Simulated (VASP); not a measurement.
# Quasiparticle energies of MoSe2 in VASP, part 2 of 3

How does the gap of MoSe2 change from the starting functional to GW? The cell has space group P6_3/mmc. The start is a cell from a database of measured crystal structures.

VASP 6.6.1, plane waves and PAW; the level of theory is named at each step.

So far, gap on the k-mesh (eV): step 3 (empty bands) 0.880.

The database entry behind the starting cell has ideal inner coordinates that were not refined, so it need not match the best structure at ambient conditions.

## Step 4: G0W0, ENCUTGW 80, bands in the sums 200

This step: G0W0 on PBE, no spin polarisation; plane waves and PAW (Mo_sv_GW, Se_GW) (VASP 6.6.1).

G0W0 keeps orbitals and screening fixed and shifts each of the lowest NBANDSGW levels once.

Contents of INCAR:

```
SYSTEM = MoSe2
PREC = Accurate
ENCUT = 370
ISMEAR = 0
SIGMA = 0.01
LREAL = .FALSE.
GGA = PE
NBANDS = 200
LASPH = .TRUE.
ALGO = EVGW0
NELMGW = 1
ENCUTGW = 80
NOMEGA = 48
PRECFOCK = Fast
NBANDSGW = 40
LWAVE = .FALSE.
LCHARG = .FALSE.
```

Contents of POSCAR:

```
MoSe2
1.0
    3.2880000000      0.0000000000      0.0000000000
   -1.6440000000      2.8474915276      0.0000000000
    0.0000000000      0.0000000000     12.9000000000
Mo Se
2 4
Direct
    0.3333333333      0.6666666667      0.2500000000
    0.6666666667      0.3333333333      0.7500000000
    0.3333333333      0.6666666667      0.6250000000
    0.6666666667      0.3333333333      0.1250000000
    0.3333333333      0.6666666667      0.8750000000
    0.6666666667      0.3333333333      0.3750000000
```

Contents of KPOINTS:

```
Automatic mesh
0
Gamma
6 6 1
0 0 0
```

Potentials, in the order of the species: Mo_sv_GW and Se_GW (PBE family, release 64).

The run is started by

```sh
mpirun -np 8 vasp_std
```

Output:

```text
[banner, memory and clock lines left out]
running    8 mpi-ranks, on    1 nodes
 distrk:  each k-point on    8 cores,    1 groups
 distr:  one band on    1 cores,    8 groups

 POSCAR found type information on POSCAR MoSe
 POSCAR found :  2 types and       6 ions
 [... a notice as in an earlier step ...]

|                                                                             |
|           W    W    AA    RRRRR   N    N  II  N    N   GGGG   !!!           |
|           W    W   A  A   R    R  NN   N  II  NN   N  G    G  !!!           |
|           W    W  A    A  R    R  N N  N  II  N N  N  G       !!!           |
|           W WW W  AAAAAA  RRRRR   N  N N  II  N  N N  G  GGG   !            |
|           WW  WW  A    A  R   R   N   NN  II  N   NN  G    G                |
|           W    W  A    A  R    R  N    N  II  N    N   GGGG   !!!           |
|                                                                             |
|     The default for ENCUTGWSOFT is different in this version of VASP.       |
|     please manually set ENCUTGWSOFT =80 in the INCAR file.                  |
|                                                                             |

 LDA part: xc-table for (Slater+PW92), standard interpolation
 found WAVECAR, reading the header
 POSCAR, INCAR and KPOINTS ok, starting setup
 FFT: planning ... GRIDC
 FFT: planning ... GRID_SOFT
 FFT: planning ... GRID
 reading WAVECAR
 the WAVECAR file was read successfully
 initial charge from wavefunction
 available memory per node:     31.68 GB, setting MAXMEM to     32442

 The Fermi energy was updated, please check that it is located mid-gap
 values below the HOMO (VB) or above the LUMO (CB) will cause erroneous energies
 E-fermi :   6.9901

 calculate exact exchange contribution
 the WAVEDER file was read successfully
|                                                                             |
|           W    W    AA    RRRRR   N    N  II  N    N   GGGG   !!!           |
|           W    W   A  A   R    R  NN   N  II  NN   N  G    G  !!!           |
|           W    W  A    A  R    R  N N  N  II  N N  N  G       !!!           |
|           W WW W  AAAAAA  RRRRR   N  N N  II  N  N N  G  GGG   !            |
|           WW  WW  A    A  R   R   N   NN  II  N   NN  G    G                |
|           W    W  A    A  R    R  N    N  II  N    N   GGGG   !!!           |
|                                                                             |
|     Automatic setting of frequency mesh for GW failed. Frequency mesh       |
|     properly not suitable for determining QP energies. Consider             |
|     increasing number of kpoints.                                           |
|                                                                             |

energies w=
    0.000    0.000    0.922    0.000    1.840    0.000    2.751    0.000
    3.651    0.000    4.538    0.000    5.411    0.000    6.267    0.000
    7.107    0.000    7.932    0.000    8.742    0.000    9.539    0.000
   10.324    0.000   11.101    0.000   11.870    0.000   12.636    0.000
   13.401    0.000   14.168    0.000   14.941    0.000   15.723    0.000
   16.519    0.000   17.333    0.000   18.170    0.000   19.034    0.000
   19.935    0.000   20.877    0.000   21.871    0.000   22.923    0.000
   24.049    0.000   25.261    0.000   26.577    0.000   28.018    0.000
   29.609    0.000   31.386    0.000   33.392    0.000   35.682    0.000
   38.332    0.000   41.446    0.000   45.167    0.000   49.702    0.000
   55.361    0.000   62.627    0.000   72.297    0.000   85.791    0.000
  105.899    0.000  138.961    0.000  203.167    0.000  380.521    0.000
 responsefunction array rank=     224
 LDA part: xc-table for (Slater+PW92), standard interpolation

 min. memory requirement per mpi rank    185.7 MB, per node   1485.7 MB

 allocating   6 responsefunctions rank=   224
 shmem allocating  48 responsefunctions rank=   224
 response function shared by NCSHMEM nodes    1
 Doing            6  frequencies on each core in blocks of           48
NQ=   1    0.0000    0.0000    0.0000,
|.........|.........|.........|.........|.........|.........|.........|.........
 performed        437000 updates of chi_q(r,r)
[... 22 lines left out ...]
|.........|.........|.........|.........|.........|.........|.........|.........
 performed       4867000 updates of chi_q(r,r)
 total number of BLAS operations       1539.94 Gflops
 resolving degeneracies of screened two electron integrals

 calculate QP shifts <psi_nk| G(iteration)W_0 |psi_nk>: iteration 1
 entering main loop
```

Run time: 75 s. Hardware: 8 MPI ranks of AMD EPYC 9R45, shared host; peak memory 1.7 GiB; 9.4 min of CPU time.

From OUTCAR (step 4):

```text
 Found      7 irreducible k-points:

   k-points           NKPTS =      7   k-points in BZ     NKDIM =     36   number of bands    NBANDS=    200

   NELECT =      52.0000    total number of electrons

 E-fermi :   6.9901

 QP shifts <psi_nk| G(iteration)W_0 |psi_nk>: iteration 1
 for sc-GW calculations column KS-energies equals QP-energies in previous step
 and V_xc(KS)=  KS-energies - (<T + V_ion + V_H > + <T+V_H+V_ion>^1  + <V_x>^1)
 k-point   1 :       0.0000    0.0000    0.0000
  band No.  KS-energies  QP-energies   sigma(KS)   V_xc(KS)     V^pw_x(r,r')   Z            occupation Imag(sigma)
    ...
     23       4.7126       4.8654     -15.6220     -15.8232     -17.2191       0.7600       2.0000       0.2413
     24       5.4633       5.5742     -14.8131     -14.9597     -16.0409       0.7567       2.0000       0.2200
     25       5.6723       5.4383     -12.9523     -12.6506     -14.8337       0.7754       2.0000       0.2401
     26       6.5498       6.7945     -15.6124     -15.9359     -16.3927       0.7560       2.0000       0.1463
     27       8.9552       9.6423     -13.7051     -14.6007     -10.2038       0.7672       0.0000      -0.2863
     28       8.9552       9.6423     -13.7051     -14.6007     -10.2038       0.7672       0.0000      -0.2863
     29       9.0060       9.6851     -13.6222     -14.5071     -10.0804       0.7674       0.0000      -0.2915
     30       9.0060       9.6851     -13.6222     -14.5071     -10.0804       0.7674       0.0000      -0.2915
    ...

 k-point   2 :       0.1667    0.0000    0.0000
  band No.  KS-energies  QP-energies   sigma(KS)   V_xc(KS)     V^pw_x(r,r')   Z            occupation Imag(sigma)
    ...
     23       4.7408       4.5481     -13.2744     -13.0249     -15.1746       0.7720       2.0000       0.2606
     24       5.4331       5.5802     -15.1132     -15.3081     -16.3886       0.7550       2.0000       0.2228
     25       5.7082       5.5018     -12.9798     -12.7140     -14.8069       0.7765       2.0000       0.2317
     26       5.8653       6.0528     -15.2096     -15.4572     -16.3109       0.7573       2.0000       0.1905
     27       8.1456       8.7748     -13.6189     -14.4426     -10.0904       0.7638       0.0000      -0.2782
     28       8.3995       9.1570     -14.2304     -15.2167     -10.6223       0.7680       0.0000      -0.2686
     29       8.6891       9.3431     -13.9042     -14.7617     -10.4229       0.7627       0.0000      -0.3020
     30       8.7286       9.4204     -14.3501     -15.2622     -10.6698       0.7585       0.0000      -0.3240
    ...

 k-point   3 :       0.3333    0.0000    0.0000
  band No.  KS-energies  QP-energies   sigma(KS)   V_xc(KS)     V^pw_x(r,r')   Z            occupation Imag(sigma)
    ...
     23       4.7638       4.6442     -13.8410     -13.6845     -15.8794       0.7645       2.0000       0.2806
     24       4.8748       4.9018     -14.4758     -14.5113     -16.1355       0.7616       2.0000       0.2586
     25       4.8748       4.9018     -14.4758     -14.5113     -16.1355       0.7616       2.0000       0.2586
     26       5.0921       5.2036     -14.8581     -15.0054     -16.2614       0.7572       2.0000       0.2415
     27       7.8235       8.5297     -14.7206     -15.6568     -11.0543       0.7543       0.0000      -0.2808
     28       8.0236       8.7933     -15.2725     -16.2950     -11.7535       0.7527       0.0000      -0.2775
     29       8.1848       8.9610     -15.3007     -16.3321     -11.7375       0.7525       0.0000      -0.2883
     30       8.5479       9.3236     -15.3280     -16.3592     -11.4609       0.7522       0.0000      -0.3342
    ...

[... 8 parts as in an earlier step ...]

[... 4 further parts left out ...]
```

This step gave:

```
quasiparticle gap on the mesh                 : 1.229 eV
smallest direct quasiparticle gap on the mesh : 1.865 eV
gap of the starting orbitals on the mesh      : 0.8805 eV
```

GW takes the gap from 0.880 to 1.229 eV. The mesh misses a band edge: at the starting level the path gave a gap 0.03 eV smaller. The band edges change places after GW: the least gap now runs from band 26 at Γ to band 27 at (0.167, 0.167, 0), while the states that bound the starting gap (band 26 at Γ, band 27 at (0.333, 0.333, 0)) lie 1.416 eV apart. Spin-orbit coupling is left out. The value holds for 200 bands, ENCUTGW = 80 eV and this mesh, and isn't shown to be converged in them. VASP warns that the automatic setting of its frequency mesh failed and advises more k points, so the value is in doubt.

## Step 5: Empty bands

This step: PBE, no spin polarisation; plane waves and PAW (Mo_sv_GW, Se_GW) (VASP 6.6.1).

The empty bands are made again, for the run that follows.

Contents of INCAR:

```
SYSTEM = MoSe2
PREC = Accurate
ENCUT = 370
ISMEAR = 0
SIGMA = 0.01
LREAL = .FALSE.
GGA = PE
NBANDS = 320
LASPH = .TRUE.
ALGO = Exact
NELM = 1
LWAVE = .TRUE.
LCHARG = .FALSE.
LOPTICS = .TRUE.
NEDOS = 1000
CSHIFT = 0.1
```

POSCAR is that of step 4.

KPOINTS is that of step 4.

The run is started by

```sh
mpirun -np 8 vasp_std
```

Output:

```text
[banner, memory and clock lines left out]
running    8 mpi-ranks, on    1 nodes
[...]
[... a notice as in an earlier step ...]

 LDA part: xc-table for (Slater+PW92), standard interpolation
 found WAVECAR, reading the header
  number of bands has changed, file:    32 present:   320
  trying to continue reading WAVECAR, but it might fail
 POSCAR, INCAR and KPOINTS ok, starting setup
[...]
reading WAVECAR
 random initialization beyond band           32
 the WAVECAR file was read successfully
 initial charge from wavefunction
 entering main loop
       N       E                     dE             d eps       ncg     rms          rms(c)
[... 1 cycle as in an earlier step ...]
   1 F= -.41259187E+02 E0= -.41259187E+02  d E =-.102492E-59
 writing wavefunctions
 optical routines
 imaginary and real dielectric function
 recalculating local potential from charge density
 direction            1
 direction            2
 direction            3
```

Elapsed: 11 s, on 8 MPI ranks; peak memory 1.9 GiB; 88 s of CPU time.

OUTCAR, selected parts (step 5):

```text
  Total        4.6669578      4.6669578      9.1738927      0.0000000      0.0000000      0.0000000
  in kB       61.9099561     61.9099561    121.6971137      0.0000000      0.0000000      0.0000000
  external PRESSURE =      81.8390086 kB  Pullay stress =       0.0000000 kB

 POSITION                                       TOTAL-FORCE (eV/Angst)
 -----------------------------------------------------------------------------------
     -0.00000      1.89833      3.22500        -0.000000     -0.000000      0.000000
      1.64400      0.94916      9.67500         0.000000     -0.000000      0.000000
     -0.00000      1.89833      8.06250         0.000000     -0.000000     -1.123786
      1.64400      0.94916      1.61250         0.000000      0.000000     -1.123786
     -0.00000      1.89833     11.28750         0.000000     -0.000000      1.123786
      1.64400      0.94916      4.83750         0.000000      0.000000      1.123786
 -----------------------------------------------------------------------------------
    total drift:                               -0.000000      0.000000     -0.000000

[... 3 parts as in an earlier step ...]

[... 2 further parts left out ...]
[key lines of the parts left out:]
E-fermi :   6.6636
```

WAVECAR now holds 320 bands for 52 electrons.

## Step 6: G0W0, ENCUTGW 110, bands in the sums 320

This step: G0W0 on PBE, no spin polarisation; plane waves and PAW (Mo_sv_GW, Se_GW) (VASP 6.6.1).

ENCUTGW rises to 110 eV and the bands with it, to about the number of plane waves under that cutoff.

Contents of INCAR:

```
SYSTEM = MoSe2
PREC = Accurate
ENCUT = 370
ISMEAR = 0
SIGMA = 0.01
LREAL = .FALSE.
GGA = PE
NBANDS = 320
LASPH = .TRUE.
ALGO = EVGW0
NELMGW = 1
ENCUTGW = 110
NOMEGA = 48
PRECFOCK = Fast
NBANDSGW = 40
LWAVE = .FALSE.
LCHARG = .FALSE.
```

POSCAR is that of step 5.

KPOINTS is that of step 5.

The run is started by

```sh
mpirun -np 8 vasp_std
```

Output:

```text
[banner, memory and clock lines left out]
running    8 mpi-ranks, on    1 nodes
[...]
[... a notice as in an earlier step ...]

|                                                                             |
|           W    W    AA    RRRRR   N    N  II  N    N   GGGG   !!!           |
|           W    W   A  A   R    R  NN   N  II  NN   N  G    G  !!!           |
|           W    W  A    A  R    R  N N  N  II  N N  N  G       !!!           |
|           W WW W  AAAAAA  RRRRR   N  N N  II  N  N N  G  GGG   !            |
|           WW  WW  A    A  R   R   N   NN  II  N   NN  G    G                |
|           W    W  A    A  R    R  N    N  II  N    N   GGGG   !!!           |
|                                                                             |
|     The default for ENCUTGWSOFT is different in this version of VASP.       |
|     please manually set ENCUTGWSOFT =110 in the INCAR file.                 |
|                                                                             |

[...]
total number of BLAS operations       1606.62 Gflops
NQ=   3    0.3333    0.0000    0.0000,
|.........|.........|.........|.........|.........|.........|.........|.........
[... 6 lines left out ...]
NQ=   5    0.1667    0.1667    0.0000,
|.........|.........|.........|.........|.........|.........|.........|.........
 performed       5668000 updates of chi_q(r,r)
 total number of BLAS operations       4537.56 Gflops
NQ=   6    0.3333    0.1667    0.0000,
|.........|.........|.........|.........|.........|.........|.........|.........
 performed       7139000 updates of chi_q(r,r)
 total number of BLAS operations       5713.44 Gflops
NQ=   7    0.3333    0.3333    0.0000,
|.........|.........|.........|.........|.........|.........|.........|.........
 performed       7996000 updates of chi_q(r,r)
 total number of BLAS operations       6368.49 Gflops
 resolving degeneracies of screened two electron integrals

 calculate QP shifts <psi_nk| G(iteration)W_0 |psi_nk>: iteration 1
 entering main loop
[key lines of the parts left out:]
E-fermi :   6.9901
```

Wall time 1.9 min (8 MPI ranks); peak memory 2.4 GiB; 15 min of CPU time.

Parts of OUTCAR (step 6):

```text
 QP shifts <psi_nk| G(iteration)W_0 |psi_nk>: iteration 1
 for sc-GW calculations column KS-energies equals QP-energies in previous step
 and V_xc(KS)=  KS-energies - (<T + V_ion + V_H > + <T+V_H+V_ion>^1  + <V_x>^1)
 k-point   1 :       0.0000    0.0000    0.0000
  band No.  KS-energies  QP-energies   sigma(KS)   V_xc(KS)     V^pw_x(r,r')   Z            occupation Imag(sigma)
    ...
     23       4.7126       4.6593     -15.8935     -15.8232     -17.2191       0.7573       2.0000       0.2376
     24       5.4633       5.4081     -15.0329     -14.9597     -16.0409       0.7540       2.0000       0.2165
     25       5.6723       5.2337     -13.2179     -12.6506     -14.8337       0.7731       2.0000       0.2378
     26       6.5498       6.5958     -15.8749     -15.9359     -16.3927       0.7528       2.0000       0.1418
     27       8.9552       9.4342     -13.9742     -14.6007     -10.2038       0.7646       0.0000      -0.2880
     28       8.9552       9.4342     -13.9742     -14.6007     -10.2038       0.7646       0.0000      -0.2880
     29       9.0060       9.4763     -13.8921     -14.5071     -10.0804       0.7648       0.0000      -0.2932
     30       9.0060       9.4763     -13.8921     -14.5071     -10.0804       0.7648       0.0000      -0.2932
    ...

[... 1 part as in an earlier step ...]

[... 2 further parts left out ...]
[key lines of the parts left out:]
E-fermi :   6.9901
```

The gap is now 1.259 eV, +30 meV against the GW run before. The mesh misses a band edge: at the starting level the path gave a gap 0.03 eV smaller. The band edges change places after GW: the least gap now runs from band 26 at Γ to band 27 at (0.167, 0.167, 0), while the states that bound the starting gap (band 26 at Γ, band 27 at (0.333, 0.333, 0)) lie 1.422 eV apart. Spin-orbit coupling is left out. VASP warns that the automatic setting of its frequency mesh failed and advises more k points, so the value is in doubt.

## Correction: the frequency grid was too coarse

Before these numbers are used, one warning in the log of the run of step 4 needs an answer:

```text
 -----------------------------------------------------------------------------
|                                                                             |
|           W    W    AA    RRRRR   N    N  II  N    N   GGGG   !!!           |
|           W    W   A  A   R    R  NN   N  II  NN   N  G    G  !!!           |
|           W    W  A    A  R    R  N N  N  II  N N  N  G       !!!           |
|           W WW W  AAAAAA  RRRRR   N  N N  II  N  N N  G  GGG   !            |
|           WW  WW  A    A  R   R   N   NN  II  N   NN  G    G                |
|           W    W  A    A  R    R  N    N  II  N    N   GGGG   !!!           |
|                                                                             |
|     Automatic setting of frequency mesh for GW failed. Frequency mesh       |
|     properly not suitable for determining QP energies. Consider             |
|     increasing number of kpoints.                                           |
|                                                                             |
 -----------------------------------------------------------------------------
```

NOMEGA = 48 has to cover frequencies up to 381 eV, and near 10 eV its points are 0.79 eV apart. Its first step, 0.92 eV, is too large beside a starting gap of 0.88 eV. The warning suggests more k points, but the grid itself can be refined on the same mesh. A coarse grid also brings a wide broadening, because the default CSHIFT goes as OMEGAMAX/NOMEGA, and that shifts the quasiparticle levels.

The rerun takes more frequencies, sets the end of the grid's dense part (OMEGAMAX), and fixes CSHIFT so that grid and broadening can be tested one at a time. After a fresh ground state and empty bands, the GW step runs with these changes:

```diff
-NOMEGA = 48
+NOMEGA = 384
+MAXMEM = 1400
+OMEGAMAX = 30
+CSHIFT = 0.2
```

MAXMEM only caps each rank's memory. Started by `mpirun -np 8 vasp_std`, it gives these band edges in OUTCAR:

```text
 k-point   1 :       0.0000    0.0000    0.0000
  band No.  KS-energies  QP-energies   sigma(KS)   V_xc(KS)     V^pw_x(r,r')   Z            occupation Imag(sigma)
    ...
     26       6.5498       6.8249     -15.5647     -15.9359     -16.3927       0.7408       2.0000       0.0212
    ...
 k-point   5 :       0.1667    0.1667    0.0000
  band No.  KS-energies  QP-energies   sigma(KS)   V_xc(KS)     V^pw_x(r,r')   Z            occupation Imag(sigma)
    ...
     27       7.4341       7.9233     -13.7712     -14.4247     -10.3437       0.7485       0.0000      -0.0370
```

All runs of the test:

| run | NOMEGA | OMEGAMAX (eV) | CSHIFT (eV) | spacing near 10 eV (eV) | grid warning | gap (eV) | wall time |
| --- | --- | --- | --- | --- | --- | --- | --- |
| first run | 48 | default | default | 0.79 | yes | 1.229 | 75 s |
| the same again | 48 | default | default | 0.79 | yes | 1.229 | 2.2 min |
| test | 192 | 30 | 0.4 | 0.31 | no | 1.110 | 2.4 min |
| test | 192 | 30 | 0.2 | 0.31 | no | 1.098 | 2.4 min |
| rerun | 384 | 30 | 0.2 | 0.15 | no | 1.098 | 2.8 min |

Doubling the grid from 192 to 384 points moves the gap by 1 meV, and the warning is gone. Halving the broadening from 0.4 to 0.2 eV moves it by 12 meV. The rerun is thus converged in the frequency integration to about 0.02 eV. Differences are taken before rounding. The first run was on 8 MPI ranks of AMD EPYC 9R45 (Zen 5), shared host. The new runs used another build of VASP 6.6.1, on 8 MPI ranks of AMD EPYC (Zen 3) in a virtual machine, shared host.

Each of these GW runs was repeated in this way:

| run | first gap (eV) | rerun (eV) | change (eV) | direct gap (eV) | NOMEGA | last doubling (eV) | wall time, on various hosts |
| --- | --- | --- | --- | --- | --- | --- | --- |
| G0W0 on PBE, 200 bands, ENCUTGW 80 eV (step 4) | 1.229 | 1.098 | -0.130 | 1.865 → 1.741 | 48 → 384 | +0.001 | 75 s (8 ranks) → 2.8 min (8 ranks) |
| G0W0 on PBE, 320 bands, ENCUTGW 110 eV (step 6) | 1.259 | 1.130 | -0.129 | 1.862 → 1.739 | 48 → 384 | 0.000 | 1.9 min (8 ranks) → 3.4 min (8 ranks) |

The coarse grids put every gap about 0.13 eV too high. The reruns' values replace them. Differences between these gaps change by up to 0.001 eV. Any other number above that rests on the quasiparticle levels is still that of the coarse grid. Convergence in the bands, the response cutoff and the k mesh is a separate matter, which this test doesn't settle.

(Part 2 of 3 ends here.)

[Lines on the potential files, build, host, timing and source positions are cut from VASP's logs without a mark.]

[Logs are printed without paths, hosts, clocks, repeated set-up lines and the standing remarks that a program may print on its own settings, such as how far it seeks lower states.]

[Hosts, paths, dates, database ids (printed as entryN), source tags and the programs' standing remarks are cut or masked in the printed files.]

[Pressures printed for these runs are not shown converged in the cutoff: they can be off by several GPa and have the wrong sign.]

[In band tables of VASP the shares of atoms and orbitals are scaled to a sum of 1 inside the atoms' spheres.]
